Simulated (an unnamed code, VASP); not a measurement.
## Cross-check of C between VASP and the unnamed code

Wanted: the spread between two codes on one cell, functional and k mesh. The cell is taken from a series of runs on this material, whose earlier steps may have relaxed, scaled, displaced or heated it; both programs get it as it stands.

Program: the unnamed code. Level of theory: plane waves, with VASP 6.6.1 beside it; PBEsol. Results are calculated unless marked as measured.

## 1. Set-up

The cell holds 2 atoms: 2 C. Its edges and angles: a = 2.459 Å, b = 2.514 Å, c = 23.800 Å, α = 90.0°, β = 90.0°, γ = 119.3°. Vacuum lies along c.

## 2. VASP: zone-centre phonons, PBEsol, pair 1

Second derivatives magnify differences that forces hide, and they need a tight electronic threshold.

Lines of VASP's logs that name or quote its potential files are left out.

Input file INCAR:

```
SYSTEM = C
PREC = Accurate
ENCUT = 600
EDIFF = 1E-08
NELM = 120
ISMEAR = 0
SIGMA = 0.01
LREAL = .FALSE.
ALGO = Normal
GGA = PS
NBANDS = 10
LORBIT = 11
LWAVE = .FALSE.
LCHARG = .FALSE.
ISIF = 2
LDIPOL = .TRUE.
IDIPOL = 3
DIPOL = 0.5 0.5 0.42
LVHAR = .TRUE.
IBRION = 8
LASPH = .TRUE.
GGA_COMPAT = .FALSE.
EFERMI = MIDGAP
NELMDL = -8
KPAR = 2
```

Input file POSCAR:

```
C
1.0
    2.4586489630      0.0000000000      0.0000000000
   -1.2293244815      2.1931300347      0.0000000000
    0.0000000000      0.0000000000     23.8000000000
C
2
Direct
    0.3338412054      0.6676824108      0.4201680672
    0.6661587946      0.3323175892      0.4201680672
```

Input file KPOINTS:

```
Automatic mesh
0
Gamma
24 24 1
0 0 0
```

The projector-augmented-wave data sets are C (PBE family, release 64).

On the command line:

```
$ mpirun -np 2 vasp_std
```

Numbers of over 12 decimals in the logs are rounded to 6 here.

Output:

```text
[banner, memory and clock lines left out]
running    2 mpi-ranks, on    1 nodes
 distrk:  each k-point on    1 cores,    2 groups
 distr:  one band on    1 cores,    1 groups

 POSCAR found type information on POSCAR C
 POSCAR found :  1 types and       2 ions
|                                                                             |
|               ----> ADVICE to this user running VASP <----                  |
|                                                                             |
|     You enforced a specific xc type in the INCAR file but a different       |
|     [... a line on the potential file left out ...]
|     I HOPE YOU KNOW WHAT YOU ARE DOING!                                     |
|                                                                             |

 LDA part: xc-table for (Slater+PW92), standard interpolation
 POSCAR, INCAR and KPOINTS ok, starting setup
 FFT: planning ... GRIDC
 FFT: planning ... GRID_SOFT
 FFT: planning ... GRID
 WAVECAR not read
 entering main loop
       N       E                     dE             d eps       ncg     rms          rms(c)
DAV:   1     0.631126235034E+02    0.63113E+02   -0.33049E+03  3156   0.632E+02
DAV:   2    -0.141635824763E+02   -0.77276E+02   -0.62798E+02  4456   0.117E+02
DAV:   3    -0.202925335449E+02   -0.61290E+01   -0.61206E+01  4336   0.481E+01
DAV:   4    -0.203651912700E+02   -0.72658E-01   -0.72647E-01  5028   0.583E+00
DAV:   5    -0.203655411789E+02   -0.34991E-03   -0.34978E-03  4676   0.314E-01
DAV:   6    -0.203655436786E+02   -0.24996E-05   -0.24770E-05  4916   0.208E-02
DAV:   7    -0.203655437523E+02   -0.73709E-07   -0.73693E-07  4740   0.183E-03
DAV:   8    -0.203655437525E+02   -0.26216E-09   -0.25439E-09  5110   0.124E-04    0.605E+00
DAV:   9    -0.195561402369E+02    0.80940E+00   -0.73890E-01  3638   0.505E+00    0.351E+00
DAV:  10    -0.192462658275E+02    0.30987E+00   -0.10037E+00  4128   0.583E+00    0.814E-01
DAV:  11    -0.192427668791E+02    0.34989E-02   -0.23854E-02  4034   0.101E+00    0.104E-01
DAV:  12    -0.192420475297E+02    0.71935E-03   -0.68065E-04  4674   0.160E-01    0.753E-02
DAV:  13    -0.192404394260E+02    0.16081E-02   -0.32387E-03  3986   0.233E-01    0.618E-02
DAV:  14    -0.192406847749E+02   -0.24535E-03   -0.97138E-05  4198   0.548E-02    0.293E-02
[...]
DAV:  18    -0.192421403987E+02   -0.14964E-03   -0.12723E-05  3830   0.125E-02    0.109E-03
DAV:  19    -0.192421567877E+02   -0.16389E-04   -0.21463E-07  4210   0.224E-03    0.795E-04
DAV:  20    -0.192421721201E+02   -0.15332E-04   -0.26923E-07  3590   0.222E-03    0.775E-04
DAV:  21    -0.192421735373E+02   -0.14173E-05   -0.10654E-08  4320   0.537E-04    0.159E-04
DAV:  22    -0.192421750800E+02   -0.15427E-05   -0.17340E-08  3434   0.511E-04    0.161E-04
DAV:  23    -0.192421752262E+02   -0.14614E-06   -0.86833E-10  4054   0.143E-04    0.367E-05
DAV:  24    -0.192421752757E+02   -0.49544E-07   -0.45435E-10  3540   0.916E-05    0.101E-05
DAV:  25    -0.192421752809E+02   -0.51835E-08   -0.21268E-11  4004   0.258E-05
   1 F= -.19242175E+02 E0= -.19242175E+02  d E =-.209275-109
 Linear response reoptimize wavefunctions to high precision
DAV:   1    -0.192421752831E+02   -0.21843E-08   -0.44439E-12  3392   0.212E-05
DAV:   2    -0.192421752831E+02    0.61391E-11    0.37459E-12  4920   0.116E-06
 Linear response DOF=           3
 Linear response progress:
  Degree of freedom:   1/  3
       N       E                     dE             d eps       ncg     rms          rms(c)
RMM:   1    -0.126815986143E+00   -0.12682E+00    0.64379E-03 12596   0.224E+00
RMM:   2    -0.117149228001E+00    0.96668E-02   -0.46755E-03 11026   0.479E-01    0.223E-01
RMM:   3    -0.117173513963E+00   -0.24286E-04   -0.77008E-04  8757   0.184E-01    0.122E-01
RMM:   4    -0.118104672586E+00   -0.93116E-03   -0.73208E-04  8754   0.178E-01    0.131E-02
RMM:   5    -0.118020468080E+00    0.84205E-04   -0.27925E-05  9514   0.286E-02    0.245E-03
RMM:   6    -0.118017091525E+00    0.33766E-05   -0.39737E-06  9876   0.482E-03    0.671E-04
RMM:   7    -0.118010168659E+00    0.69229E-05   -0.12671E-06 10951   0.151E-03    0.220E-04
RMM:   8    -0.118011452982E+00   -0.12843E-05   -0.48137E-07 11008   0.644E-04    0.452E-05
RMM:   9    -0.118011089662E+00    0.36332E-06   -0.49718E-07 12216   0.309E-04    0.858E-06
RMM:  10    -0.118011150658E+00   -0.60996E-07   -0.73338E-07 12486   0.205E-04    0.520E-06
RMM:  11    -0.118011109515E+00    0.41142E-07    0.31632E-08 12981   0.179E-04    0.230E-06
RMM:  12    -0.118011099700E+00    0.98151E-08    0.46442E-08 12311   0.171E-04    0.133E-06
 first order change of Fermi-energy  -0.49372E-04
 force on displaced ion       1 direction 1 : -49.822  -0.008   0.000
 Linear response progress:
  Degree of freedom:   2/  3
       N       E                     dE             d eps       ncg     rms          rms(c)
RMM:   1    -0.122189428565E+00   -0.12219E+00    0.35109E-02  6629   0.219E+00
RMM:   2    -0.116007051715E+00    0.61824E-02   -0.51873E-03  6035   0.488E-01    0.219E-01
RMM:   3    -0.116067687729E+00   -0.60636E-04   -0.71027E-04  4690   0.183E-01    0.119E-01
RMM:   4    -0.116912298962E+00   -0.84461E-03   -0.66067E-04  5334   0.170E-01    0.130E-02
RMM:   5    -0.116881582504E+00    0.30716E-04   -0.14663E-05  6049   0.272E-02    0.610E-03
RMM:   6    -0.116831249851E+00    0.50333E-04   -0.10617E-06  5923   0.785E-03    0.705E-04
RMM:   7    -0.116827544424E+00    0.37054E-05   -0.21267E-07  6237   0.175E-03    0.273E-04
RMM:   8    -0.116827147334E+00    0.39709E-06   -0.11584E-07  6137   0.616E-04    0.677E-05
RMM:   9    -0.116826646169E+00    0.50117E-06   -0.93287E-08  6582   0.313E-04    0.338E-05
RMM:  10    -0.116826859540E+00   -0.21337E-06   -0.14712E-07  6985   0.298E-04    0.221E-05
RMM:  11    -0.116826563541E+00    0.29600E-06   -0.27478E-07  7082   0.274E-04    0.169E-05
RMM:  12    -0.116826744119E+00   -0.18058E-06    0.27184E-07  7109   0.228E-04    0.597E-06
RMM:  13    -0.116826690995E+00    0.53124E-07   -0.13206E-07  7162   0.215E-04    0.392E-06
RMM:  14    -0.116826703389E+00   -0.12395E-07   -0.87801E-08  7193   0.185E-04    0.229E-06
RMM:  15    -0.116826711420E+00   -0.80305E-08    0.34434E-08  7143   0.186E-04    0.102E-06
 first order change of Fermi-energy  -0.12449E+00
 force on displaced ion       1 direction 2 :  -0.000 -48.741   0.000
 Linear response progress:
  Degree of freedom:   3/  3
       N       E                     dE             d eps       ncg     rms          rms(c)
RMM:   1    -0.139256458260E+00   -0.13926E+00    0.91946E-03  7180   0.173E+00
RMM:   2    -0.139028907433E+00    0.22755E-03   -0.14656E-03  6117   0.250E-01    0.162E-01
RMM:   3    -0.138848925340E+00    0.17998E-03   -0.87937E-05  5345   0.682E-02    0.942E-02
RMM:   4    -0.139035445463E+00   -0.18652E-03   -0.14034E-04  6536   0.769E-02    0.873E-03
RMM:   5    -0.139097759677E+00   -0.62314E-04   -0.16214E-05  6098   0.203E-02    0.434E-03
RMM:   6    -0.139207664321E+00   -0.10990E-03   -0.47149E-06  6174   0.974E-03    0.256E-03
RMM:   7    -0.139332838077E+00   -0.12517E-03   -0.73180E-06  6689   0.946E-03    0.143E-03
RMM:   8    -0.139356681225E+00   -0.23843E-04   -0.20447E-06  6883   0.481E-03    0.632E-04
RMM:   9    -0.139357227449E+00   -0.54622E-06   -0.13456E-06  6844   0.328E-03    0.246E-04
RMM:  10    -0.139349075877E+00    0.81516E-05   -0.24523E-07  7146   0.131E-03    0.172E-04
RMM:  11    -0.139342156823E+00    0.69191E-05   -0.17069E-07  7109   0.102E-03    0.579E-05
RMM:  12    -0.139339198353E+00    0.29585E-05   -0.11550E-07  7135   0.416E-04    0.320E-05
RMM:  13    -0.139338243781E+00    0.95457E-06   -0.17044E-07  7122   0.311E-04    0.929E-06
RMM:  14    -0.139338100784E+00    0.14300E-06   -0.33852E-07  6819   0.229E-04    0.638E-06
RMM:  15    -0.139338160886E+00   -0.60102E-07   -0.18355E-07  6885   0.212E-04    0.227E-06
RMM:  16    -0.139338548387E+00   -0.38750E-06   -0.26667E-07  6815   0.189E-04    0.250E-06
RMM:  17    -0.139338789099E+00   -0.24071E-06    0.10052E-07  7040   0.181E-04    0.148E-06
RMM:  18    -0.139338888919E+00   -0.99820E-07   -0.82667E-08  6642   0.171E-04    0.119E-06
RMM:  19    -0.139338984477E+00   -0.95558E-07   -0.25584E-08  6648   0.172E-04    0.488E-07
RMM:  20    -0.139339004139E+00   -0.19662E-07   -0.24026E-09  6663   0.168E-04    0.387E-07
RMM:  21    -0.139339004977E+00   -0.83804E-09   -0.12512E-08  6778   0.166E-04    0.447E-07
 first order change of Fermi-energy   0.10969E+00
 force on displaced ion       1 direction 3 :   0.000   0.000 -16.955
 Linear response finished
```

Parts of OUTCAR (step 2):

```text
ion  position               nearest neighbor table
   1  0.334  0.668  0.420-   2 1.43   2 1.43   2 1.46
   2  0.666  0.332  0.420-   1 1.43   1 1.43   1 1.46

  LATTYP: Found a base centered orthorhombic cell.
 ALAT       =     2.4586489630
 B/A-ratio  =     1.7840123317
 C/A-ratio  =     9.6801130857

 Subroutine GETGRP returns: Found  8 space group operations
 (whereof  4 operations were pure point group operations)

The static configuration has the point symmetry C_2v.
 The point group associated with its full space group is D_2h.

 Found    157 irreducible k-points:

   k-points           NKPTS =    157   k-points in BZ     NKDIM =    157   number of bands    NBANDS=     10

   dimension x,y,z NGX =    20 NGY =   20 NGZ =  192
   dimension x,y,z NGXF=    40 NGYF=   40 NGZF=  384

   ENCUT  =  600.0 eV  44.10 Ry    6.64 a.u.   4.91  5.02 47.53*2*pi/ulx,y,z

   NELECT =       8.0000    total number of electrons

 k-points in reciprocal lattice and weights: Automatic mesh
   0.00000000  0.00000000  0.00000000       0.002
   0.04166667  0.00000000  0.00000000       0.007
   0.08333333  0.00000000  0.00000000       0.007
   0.12500000  0.00000000  0.00000000       0.007
   0.16666667  0.00000000  0.00000000       0.007
   0.20833333  0.00000000  0.00000000       0.007
   0.25000000  0.00000000  0.00000000       0.007
   0.29166667  0.00000000  0.00000000       0.007
   0.33333333  0.00000000  0.00000000       0.007
[...]
0.08333333  0.45833333  0.00000000       0.003
   0.00000000  0.50000000  0.00000000       0.002

 dipolmoment           0.000000      0.000000      0.000000 electrons x Angstroem

 average (electrostatic) potential at core
       1 -58.7313       2 -58.7313

  Total       -0.5307904     -3.2561904     -0.0345552      0.0000000      0.0000000      0.0000000
  in kB       -6.6266761    -40.6520553     -0.4314061      0.0000000      0.0000000      0.0000000
  external PRESSURE =     -15.9033792 kB  Pullay stress =       0.0000000 kB

  energy-cutoff  :      600.00
  volume of cell :      128.33
      direct lattice vectors                 reciprocal lattice vectors
     2.458648963  0.000000000  0.000000000     0.406727441  0.227984658  0.000000000
    -1.229324481  2.193130035  0.000000000     0.000000000  0.455969315  0.000000000
     0.000000000  0.000000000 23.800000000     0.000000000  0.000000000  0.042016807

 POSITION                                       TOTAL-FORCE (eV/Angst)
 -----------------------------------------------------------------------------------
      0.00000      1.46431     10.00000         0.000000      0.006713      0.000000
      1.22932      0.72882     10.00000        -0.000000     -0.006713      0.000000
 -----------------------------------------------------------------------------------
    total drift:                               -0.000000     -0.000000      0.000002

 Eigenvectors and eigenvalues of the dynamical matrix
 ----------------------------------------------------

   1 f  =   45.028215 THz   282.920620 2PiTHz 1501.979585 cm-1   186.221651 meV
             X         Y         Z           dx          dy          dz
      0.000000  1.464314 10.000000     0.707107    0.000000    0.000000
      1.229324  0.728816 10.000000    -0.707107    0.000000    0.000000

   2 f  =   44.537413 THz   279.836820 2PiTHz 1485.608190 cm-1   184.191858 meV
             X         Y         Z           dx          dy          dz
      0.000000  1.464314 10.000000     0.000000   -0.707107   -0.000000
      1.229324  0.728816 10.000000     0.000000    0.707107    0.000000

   3 f  =   26.268219 THz   165.048087 2PiTHz  876.213468 cm-1   108.636575 meV
             X         Y         Z           dx          dy          dz
      0.000000  1.464314 10.000000     0.000000    0.000000   -0.707107
      1.229324  0.728816 10.000000     0.000000    0.000000    0.707107

   4 f  =    0.000000 THz     0.000000 2PiTHz    0.000000 cm-1     0.000000 meV
             X         Y         Z           dx          dy          dz
      0.000000  1.464314 10.000000     0.000000    0.707107    0.000000
      1.229324  0.728816 10.000000     0.000000    0.707107    0.000000

   5 f  =    0.000000 THz     0.000000 2PiTHz    0.000000 cm-1     0.000000 meV
             X         Y         Z           dx          dy          dz
      0.000000  1.464314 10.000000     0.707107    0.000000    0.000000
      1.229324  0.728816 10.000000     0.707107    0.000000    0.000000

   6 f/i=    0.000001 THz     0.000003 2PiTHz    0.000018 cm-1     0.000002 meV
             X         Y         Z           dx          dy          dz
      0.000000  1.464314 10.000000     0.000000   -0.000000    0.707107
      1.229324  0.728816 10.000000     0.000000    0.000000    0.707107

 ELASTIC MODULI CONTR FROM IONIC RELAXATION (kBar)
 Direction    XX          YY          ZZ          XY          YZ          ZX
 --------------------------------------------------------------------------------
 XX         -29.9937     14.4740     -0.0086      0.0000     -0.0000      0.0000
 YY          14.4740     -6.9846      0.0041      0.0000      0.0000      0.0000
 ZZ          -0.0086      0.0041     -0.0000      0.0000     -0.0000      0.0000
 XY           0.0000      0.0000      0.0000    -22.7904      0.0000      0.0000
 YZ          -0.0000      0.0000     -0.0000      0.0000     -0.0000      0.0000
 ZX           0.0000      0.0000      0.0000      0.0000      0.0000      0.0000
 --------------------------------------------------------------------------------

 vacuum level on the upper side and lower side of the slab         1.251         1.251
```

The gap is read on the k-mesh alone, so it is an upper bound where the band edges lie off the mesh. Energies printed during the response cycles are not total energies of the cell. The PAW data sets were made with PBE, which is usual practice but a small mismatch for other functionals.

## A check: the dipole correction in a response run

The input of VASP's phonon run in step 2 combines linear response (IBRION = 8) with the dipole correction (LDIPOL). VASP doesn't warn of that, but in this version the combination can spoil the modes that move atoms along the normal.

The rerun leaves the dipole correction out. Changes to INCAR:

```diff
-LDIPOL = .TRUE.
-IDIPOL = 3
-DIPOL = 0.5 0.5 0.42
-LVHAR = .TRUE.
-KPAR = 2
+KPAR = 4
```

KPAR shares the k points among the ranks. The runs of the test:

| run | LDIPOL |
| --- | --- |
| first run | on |
| rerun | off |
| finite displacements | on |

The modes in cm⁻¹, with imaginary ones negative and each column sorted, so that a row need not be the same vibration throughout:

| no. | first run | rerun | finite displacements |
| --- | --- | --- | --- |
| 1 | 0.0 | 0.0 | 0.0 |
| 2 | 0.0 | 0.0 | 0.0 |
| 3 | 0.0 | 0.0 | 0.0 |
| 4 | 876.2 | 876.2 | 876.3 |
| 5 | 1485.6 | 1485.6 | 1485.5 |
| 6 | 1502.0 | 1502.0 | 1506.2 |

Finite displacements (IBRION = 6) are an independent check, and do work with the dipole correction. Row by row, the rerun and that check differ by at most 4.2 cm⁻¹. The first run was on 2 MPI ranks of AMD EPYC 7R43 (Zen 3), shared host. The new runs used another build of VASP 6.6.1, on 4 MPI ranks of AMD EPYC (Zen 4) in a virtual machine, shared host.

Row by row, the first run and the rerun differ by at most 0.1 cm⁻¹. The other numbers above are still those of the first settings.

(Continued in part 2 of 2.)

[Lines on the potential files, build, host, timing and source positions are cut from VASP's logs without a mark.]

[Logs are printed without paths, hosts, clocks, repeated set-up lines and the standing remarks that a program may print on its own settings, such as how far it seeks lower states.]

[Hosts, paths, dates, database ids (printed as entryN), source tags and the programs' standing remarks are cut or masked in the printed files.]

[VASP runs that did not converge can be left out without a line of their own.]
